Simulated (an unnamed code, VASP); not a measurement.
# Cross-check of PtRh (Rh-Pt-Pt-Rh stack, (111) layers) between VASP and the unnamed code, part 3 of 3

Wanted: the spread between two codes on one cell, functional and k mesh. The cell is taken from a series of runs on this material, whose earlier steps may have relaxed, scaled, displaced or heated it; both programs get it as it stands.

VASP 6.6.1 and the unnamed code.

So far: The starting structure; VASP: zone-centre phonons, LDA.

**3. The unnamed code: zone-centre phonons, LDA**

Level of this step: the unnamed code beside VASP: Kohn-Sham DFT, plane waves, LDA (unnamed code).

The unnamed code runs on its PAW soft_1 files.

The same cell, functional (in two slightly different forms), mesh and smearing now go to the unnamed code, which takes its cutoff from its data sets.

input.yaml

```yaml
crystal:
  lattice:
    - [2.6537400014, 0.0, 0.0]
    - [-1.3268700007, 2.2982062563, 0.0]
    - [0.0, 0.0, 37.3792790878]
  atoms:
    - { symbol: Rh, position: [0.0, 0.0, 0.146858459] }
    - { symbol: Pt, position: [0.3333333333, 0.6666666667, 0.2064075391] }
    - { symbol: Pt, position: [0.6666666667, 0.3333333333, 0.2695149622] }
    - { symbol: Rh, position: [0.0, 0.0, 0.3290640423] }
  periodic: [true, true, false]
kpoints:
  mp_grid: { grid: [8, 8, 1] }
hamiltonian:
  xc: lda
  pseudopotentials: { kind: paw, paw: { folder: soft_1 }, xc_functional: pbe }
scf:
  occupations: { method: methfessel_paxton, width: 0.2 }
output:
  eigenvalues: true
phonons:
  method: dfpt
  qmesh: [2, 2, 1]
  temperatures: { t_max: 1000, t_step: 50 }
  qpath:
    path:
      - [0.0, 0.0, 0.0]
      - [0.5, 0.0, 0.0]
      - [0.33333333, 0.33333333, 0.0]
      - [0.0, 0.0, 0.0]
    npoints: 10
```

On the command line:

```sh
$ dft run input.yaml --threads 4 --pin off --max-ram 12288MiB --backend cpu --events-out ev --progress --plain --runs-dir out
```

Numbers of over 12 decimals in the logs are rounded to 6 here.

What it wrote:

```text
Warning: crystal.symmetry: narrowed to the stabiliser of the run's FFT grids — unitary ops 12 → 6. A phonons.method: dfpt run fills in the rows of the dynamical matrix that it does not solve by its symmetry operations, which is exact only for operations that map its FFT grids onto themselves: filled in by any other, the frequencies could depend on the order in which like atoms are typed, or, by more than the grids' own error, on where the crystal sits among the grids' points. Excluded: 6 operations. The run can therefore solve more perturbations, solve them on more k-points, or both, and cost more. [rest of the remark cut]
Engine: dft, aarch64-unknown-linux-gnu
Pseudopotentials: kind: paw
Pseudopotential: Rh, paw, valence charge 17, recommended cutoff 420 eV (normal), soft_1/Rh.paw
Pseudopotential: Pt, paw, valence charge 18, recommended cutoff 420 eV (normal), soft_1/Pt.paw
Functional definition: SPW92
  exchange = slater_x
  correlation = pw_c
Crystal: 4 atoms, lattice volume = 227.970 Å³
Basis set: ecut = 420 eV, 4547 PW (Γ), exchange–correlation on 36×36×500 points (8 copies of the dense FFT grid, shifted against one another)
Bands: 42, of which v1, the nominal top of the filled ones, is band 35 counted from 1 (34 counted from 0)
Symmetry: 12 space group operations
k-points: 10 of 64 (irreducible under 6 space group operations, time reversal used)
Non-local potential: Rh, projectors of the file, l = 0: 3, l = 1: 2, l = 2: 2, l = 3: 1
Non-local potential: Pt, projectors of the file, l = 0: 3, l = 1: 2, l = 2: 2, l = 3: 1
PAW form: soft (Blöchl's): semilocal exchange-correlation on the pseudo side does not see the compensation charge
PAW frozen core: Rh, regenerated for the run's functional, and the local potential with it (the file was generated under x = pbe(κ = 0.804, μ = 0.219515), c = pbe(β = 0.066725))
PAW frozen core: Pt, regenerated for the run's functional, and the local potential with it (the file was generated under x = pbe(κ = 0.804, μ = 0.219515), c = pbe(β = 0.066725))
PAW one-centre angular grid: Rh, 590 points (default); XC on 64 Gauss nodes
PAW one-centre angular grid: Pt, 590 points (default); XC on 64 Gauss nodes
Initial density: superposition of atomic densities (neutral atoms: chi_scale 0, normalization atom)
Initial wavefunctions: pseudopotential atomic-orbital guess
Functional: x = slater, c = lda
SCF iter   1: F=—  HF=-37050.137480 eV  |F-HF|=—  |Δ(HF+E_count)|=         —  Δρ=6.25e-2  dr2=2.72e1  ethr=3.10e-3  ⟨swp⟩=14.7  Hψ=3048  notcnv=0
preconditioner: auto → LDOS  [insulator: Δε(μ)=0.127 eV  Ē_g=6.899 eV  σ=0.200 eV  W_gap=0.51  n_scr=26 (ndim 8)  ℏωp=15.2 eV  f_vac=0.711  D(μ)=5.11/eV (n_scr^D=22)  ε∞_Penn≈5.8  β→1.0]
SCF iter   2: F=—  HF=-37050.436541 eV  |F-HF|=—  |Δ(HF+E_count)|=   2.99e-1  S|Δr|=    0.00e0  Δρ=6.05e-2  dr2=9.16e0  ethr=3.10e-3  ⟨swp⟩=4.9  Hψ=1376  notcnv=0  defer=7
SCF iter   3: F=—  HF=-37047.676790 eV  |F-HF|=—  |Δ(HF+E_count)|=    2.76e0  S|Δr|=    0.00e0  Δρ=9.58e-3  dr2=3.54e-1  ethr=3.10e-3  ⟨swp⟩=3.5  Hψ=1146  notcnv=0  defer=8
SCF iter   4: F=—  HF=-37047.683161 eV  |F-HF|=—  |Δ(HF+E_count)|=   6.37e-3  S|Δr|=    0.00e0  Δρ=5.43e-3  dr2=1.58e-1  ethr=5.06e-4  ⟨swp⟩=3.2  Hψ=1046  notcnv=0  defer=8
SCF iter   5: F=—  HF=-37047.651421 eV  |F-HF|=—  |Δ(HF+E_count)|=   3.17e-2  S|Δr|=    0.00e0  Δρ=1.85e-3  dr2=1.64e-2  ethr=2.25e-4  ⟨swp⟩=3.5  Hψ=888  notcnv=0  defer=8
SCF iter   6: F=—  HF=-37047.650724 eV  |F-HF|=—  |Δ(HF+E_count)|=   6.97e-4  S|Δr|=    0.00e0  Δρ=7.40e-4  dr2=4.03e-3  ethr=2.35e-5  ⟨swp⟩=3.5  Hψ=932  notcnv=0  defer=8
SCF iter   7: F=—  HF=-37047.650418 eV  |F-HF|=—  |Δ(HF+E_count)|=   3.06e-4  S|Δr|=    0.00e0  Δρ=2.77e-4  dr2=4.62e-4  ethr=5.75e-6  ⟨swp⟩=2.8  Hψ=695  notcnv=0  defer=8
SCF iter   8: F=—  HF=-37047.650401 eV  |F-HF|=—  |Δ(HF+E_count)|=   1.68e-5  S|Δr|=    0.00e0  Δρ=1.19e-4  dr2=2.07e-5  ethr=6.60e-7  ⟨swp⟩=3.5  Hψ=926  notcnv=0  defer=8
SCF iter   9: F=—  HF=-37047.650398 eV  |F-HF|=—  |Δ(HF+E_count)|=   2.44e-6  S|Δr|=    0.00e0  Δρ=2.45e-5  dr2=1.51e-6  ethr=2.96e-8  ⟨swp⟩=3.3  Hψ=978  notcnv=0  defer=8
SCF iter  10: F=—  HF=-37047.650348 eV  |F-HF|=—  |Δ(HF+E_count)|=   4.99e-5  S|Δr|=    0.00e0  Δρ=5.91e-6  dr2=1.75e-7  ethr=2.16e-9  ⟨swp⟩=4.2  Hψ=1090  notcnv=0  defer=8
SCF iter  11: F=—  HF=-37047.650349 eV  |F-HF|=—  |Δ(HF+E_count)|=   7.35e-8  S|Δr|=    0.00e0  Δρ=1.03e-6  dr2=2.27e-9  ethr=2.50e-10  ⟨swp⟩=3.4  Hψ=968  notcnv=0  defer=8
SCF iter  12: F=—  HF=-37047.650349 eV  |F-HF|=—  |Δ(HF+E_count)|=   2.58e-8  S|Δr|=    0.00e0  Δρ=4.01e-7  dr2=3.30e-10  ethr=3.25e-12  ⟨swp⟩=4.6  Hψ=1250  notcnv=0  defer=8
SCF iter  13: F=—  HF=-37047.650349 eV  |F-HF|=—  |Δ(HF+E_count)|=   3.11e-9  S|Δr|=    0.00e0  Δρ=1.16e-7  dr2=9.70e-11  ethr=1.00e-12  ⟨swp⟩=3.8  Hψ=945  notcnv=0  defer=8
SCF iter  14: F=-37047.650349 eV  HF=-37047.650349 eV  |F-HF|=5.24e-10  |Δ(HF+E_count)|=   1.90e-9  S|Δr|=    0.00e0  Δρ=3.68e-8  dr2=3.55e-12  ethr=1.00e-12  ⟨swp⟩=20.5  Hψ=3936  notcnv=0
SCF 1 converged in 14 iterations: F = -37047.650349 eV  dr2 = 3.55e-12
  greatest PAW one-centre occupation: 1.000 electrons in one spin orbital (limit 2), on the Pt atom at site 2 (counted from 0), in its partial waves of l = 0
phonons: the bands overlap, so this run is a metal and interpolates without the dipole-dipole term. If the crystal is really an insulator or semiconductor, its LO-TO splitting is missing
NSCF: frozen V_eff on 10 k-points
WARN: eigensolver did not converge (k=0): 1 band(s) unlocked after 2 eigensolves, warm-restarted (20 sweeps on the last) at ethr=2.58e-12 eV (storage-precision floor; scheduled 1.00e-12 eV) (lowest unlocked band 41, counted from 0; max residual 2.61e-3 eV among the unlocked bands, 2.61e-3 eV over every band; other slots of this pass that fall short are told together in one closing line; warning suppressed until the next SCF loop or pass starts)
WARN: eigensolver did not converge in 9 slots of this pass, the one above among them; of largest residual over every band (k=1): 1 band(s) unlocked (lowest unlocked band 41, counted from 0; max residual 7.03e-3 eV among the unlocked bands, 7.03e-3 eV over every band); of lowest unlocked band (k=0): band 41
NSCF: frozen V_eff on 21 k-points
DFPT response loops at q = (0, 0, 0) (fractional): preconditioner auto → none (partly filled bands, converged f_vac=0.715); β = 0.50; Broyden in place of MSR1
NSCF: frozen V_eff on 42 k-points
DFPT response loops at q = (0, -0.5, 0) (fractional): mixed as the last ones told, above
SCF converged after 14 iterations
Stability not checked: this state was not tested for a lower state beside it, because cold or Methfessel-Paxton smearing, or corrected tetrahedra, fill the levels in a way that the test cannot read (fill_not_monotonic; see scf.lower_state_search)
Free energy (F): -37047.650349 eV
Harris-Foulkes:  -37047.650349 eV  (|F-HF|=5.24e-10)
Internal energy: -37047.637653 eV  (E = F + TS)
E sigma→0 (E₀):  -37047.647175 eV
Entropy (-TS):   -0.012696 eV (-3.174 meV/atom)
Fermi energy:    -5.807285 eV
--- Per-component energies (eV) ---
  E_band       = -2434.694160
  E_kinetic    = 2270.705791
  E_local      = -471223.009159  (includes V_loc(G=0)·N_el)
  E_nonlocal   = 1033.552661
  E_hartree    = 233882.453014
  E_xc         = -862.698348
  E_vxc        = -1047.018043  (∫ρ·V_xc dr)
  E_paw        = -25375.491448  (= ΣΔE_a)
  E_vpaw       = -1233.833348  (= ΣTr[D̂ρ^β])
  E_aug_tail   = 0.002114  (compensation charges beyond the density's cutoff)
  E_ewald      = 223224.674941
  E_core_change = 2.172780  (= ΣΔE_core)
  E_smearing   = -0.012696  (= −TS)
  E_closure    = -0.000000  (closes the sum)
  Σ components = -37047.650349   (vs F -37047.650349, Δ=0.00e0)
--- Band table (eV; the first three rows and the last of 10) ---
  k-point 0: bands = [... 31 lower, -7.2665, -7.2665, -6.8290, -6.8290, -6.0409, -5.7701, -5.7701, -5.5358, ... 3 higher]
  k-point 1: bands = [... 31 lower, -7.5523, -7.3457, -7.0813, -6.8464, -6.8444, -6.1554, -5.8004, -5.5348, ... 3 higher]
  k-point 2: bands = [... 31 lower, -7.6759, -7.3434, -6.7892, -6.5901, -6.4980, -5.8947, -5.5462, -5.1343, ... 3 higher]
  k-point 9: bands = [... 31 lower, -7.0681, -6.1460, -6.0545, -5.7666, -5.6810, -0.6662, -0.4874, 0.3102, ... 3 higher]
--- Phonons (Γ-DFPT): 8 representative perturbations + reference (Σ response iterations 49) ---
  ASR residual: 4.620e-4 → 0.000e0 eV/Å²; symmetrization residual: 1.608e-4 eV/Å²
  The last average, over the group as it would stand without the narrowing to the FFT grids, took up to 3.387e-5 eV/Å² of the zone centre's force constants
  ASR residual per site (eV/Å²): 1.95e-4 4.62e-4 3.94e-4 2.00e-4
  Γ frequencies (cm⁻¹): 0.00 0.00 0.00 32.84 32.84 77.92 77.92 90.80 98.49 98.49 179.33 198.18
--- Phonons (arbitrary-q DFPT): 2 irreducible q on the 2×2×1 mesh ---
  q = [0.0000, 0.0000, 0.0000] (star 1, of the zone-centre solve; hermiticity 2.47e-5, symmetrization 1.29e-12, taken by the last average 2.60e-6): -0.00 0.00 0.00 32.84 32.84 77.92 77.92 90.80 98.49 98.49 179.33 198.18
  q = [0.0000, -0.5000, 0.0000] (star 3, 12 solved perturbations on 21 of 64 k-point pairs; hermiticity 1.69e-6, symmetrization 3.94e-9, taken by the last average 8.90e-7): 81.81 87.32 129.55 130.37 134.73 142.95 147.40 155.57 196.12 203.97 227.89 234.31
  sum rule: each row above includes the acoustic sum rule's correction from the zone centre's row sums; it moved no ω² by more than (0.80 cm⁻¹)²
  mesh force constants: q→R imaginary residual 9.46e-18; ASR residual 4.620e-4 → 0.000e0 eV/Å²; symmetrization residual 2.487e-14 eV/Å²
  interpolated dispersion: 31 rows × 12 modes
  density of states and harmonic sums: on the 28×28×1 q-mesh, interpolated from the force constants of a 2×2×1 supercell (no non-analytic term)
  largest difference from the sums on the solved wave vectors: F 8.79e-2 eV, S 1.39e-4 and C_V 5.11e-5 eV/K
  zero-point energy: 0.104722 eV/cell   skipped modes (ω ≤ 0): 17, of them read as no rigid motion or as one in doubt: 14 (1.531e-1 modes/cell left out, lowest -18.88 cm⁻¹)   left out of the sums: 1.31e-2 of the cell's modes: C_V's classical limit lies that fraction below 3 k_B per atom; for a crystal, a wire or a layer, F and S can be off by more, and a phonons.interpolated_qmesh denser along its periods is the remedy for the sampling
```

Elapsed: 2.8 min, on 4 threads of Arm Neoverse V1, shared host; peak memory 1 GiB.

**4. Comparison**

Known differences besides the potentials themselves: the two LDA forms differ slightly; the unnamed code cuts the interaction across the vacuum, VASP repeats the sheet with a dipole correction (LDIPOL); VASP's run holds the zone centre alone; the data sets hold 70 valence electrons in the unnamed code (on its PAW soft_1 files) and 50 in VASP; the cutoff is 420 eV in the unnamed code and 500 eV in VASP; VASP's log shows a relativistic correction to its local exchange, the unnamed code's none. Total energies have different zeros and are not compared.

Compared:

| quantity | unnamed code | VASP | difference |
| --- | --- | --- | --- |
| frequency 1 of the sorted lists (cm⁻¹) | 0.0 | -168.3 | +168.3 |

That frequency is where the two lists differ most. Here are all the zone-centre modes by rising frequency (cm⁻¹; imaginary ones negative). Three are rigid translations and should lie at zero:

| program | modes |
| --- | --- |
| unnamed code | 0.0, 0.0, 0.0, 32.8, 32.8, 77.9, 77.9, 90.8, 98.5, 98.5, 179.3, 198.2 |
| VASP | -168.3, -0.5, -0.5, 35.8, 35.8, 79.0, 79.0, 91.1, 99.4, 99.4, 199.2, 352.7 |

Not compared: the zone-centre modes one by one (VASP has an acoustic mode far from zero). Where the cell holds vacuum, a pressure given here is an average over it and none of the material.

**5. Summary of results**

```json
{
 "difference in frequency 1 of the sorted lists (zone-centre phonons, LDA)": "168 cm⁻¹"
}
```

In words: The difference in frequency 1 of the sorted lists is 168 cm⁻¹ (zone-centre phonons, LDA). The data sets hold unlike numbers of valence electrons (70 in the unnamed code and 50 in VASP), so part of the differences may come from the potentials. What causes the difference of the zone-centre phonons, LDA pair stays open here. Such differences can come from data sets, numerical settings and the points named under the comparisons, not from the functional's error against experiment.

**Correction: the dipole correction in a response run**

The run discussed here is shown in an earlier part, not in this one.

The input of VASP's phonon run of PtRh at LDA combines linear response (IBRION = 8) with the dipole correction (LDIPOL). VASP doesn't warn of that, but in this version the combination can spoil the modes that move atoms along the normal. The modes show it: a free slab can be moved in any direction at no cost, so three of them must be zero, yet only two lie within 10 cm⁻¹ of zero.

The rerun leaves the dipole correction out. Changes to INCAR:

```diff
-LDIPOL = .TRUE.
-IDIPOL = 3
-DIPOL = 0.5 0.5 0.238
-LVHAR = .TRUE.
-KPAR = 2
+KPAR = 4
```

KPAR shares the k points among the ranks. Before and after:

| run | LDIPOL |
| --- | --- |
| first run | on |
| rerun | off |
| finite displacements | on |

The modes in cm⁻¹, with imaginary ones negative and each column sorted, so that a row need not be the same vibration throughout:

| no. | first run | rerun | finite displacements | unnamed code, unchanged |
| --- | --- | --- | --- | --- |
| 1 | -168.3 | -0.4 | -0.2 | 0.0 |
| 2 | -0.5 | -0.4 | -0.2 | 0.0 |
| 3 | -0.5 | -0.1 | 0.0 | 0.0 |
| 4 | 35.8 | 35.8 | 34.3 | 32.8 |
| 5 | 35.8 | 35.8 | 34.3 | 32.8 |
| 6 | 79.0 | 79.0 | 78.7 | 77.9 |
| 7 | 79.0 | 79.0 | 78.7 | 77.9 |
| 8 | 91.1 | 91.6 | 91.7 | 90.8 |
| 9 | 99.4 | 99.4 | 99.0 | 98.5 |
| 10 | 99.4 | 99.4 | 99.0 | 98.5 |
| 11 | 199.2 | 180.3 | 180.4 | 179.3 |
| 12 | 352.7 | 199.3 | 199.4 | 198.2 |

Finite displacements (IBRION = 6) are an independent check, and do work with the dipole correction. Row by row, the rerun and that check differ by at most 1.5 cm⁻¹. The first run was on 2 MPI ranks of Intel Xeon Platinum 8375C at 2.90GHz (Ice Lake), shared host. The new runs used another build of VASP 6.6.1, on 4 MPI ranks of AMD EPYC (Zen 3) in a virtual machine, shared host.

Row by row, the first run and the rerun differ most at no. 1 (-168.3 against -0.4 cm⁻¹), no. 11 (199.2 against 180.3 cm⁻¹) and no. 12 (352.7 against 199.3 cm⁻¹). Row by row, the rerun and the unnamed code differ by at most 3.0 cm⁻¹. These values supersede the first ones. Other numbers and conclusions above still rest on the first settings, and may be off too.

[Lines on the potential files, build, host, timing and source positions are cut from VASP's logs without a mark.]

[Logs are printed without paths, hosts, clocks, repeated set-up lines and the standing remarks that a program may print on its own settings, such as how far it seeks lower states.]

[Hosts, paths, dates, database ids (printed as entryN), source tags and the programs' standing remarks are cut or masked in the printed files.]

[VASP runs that did not converge can be left out without a line of their own.]
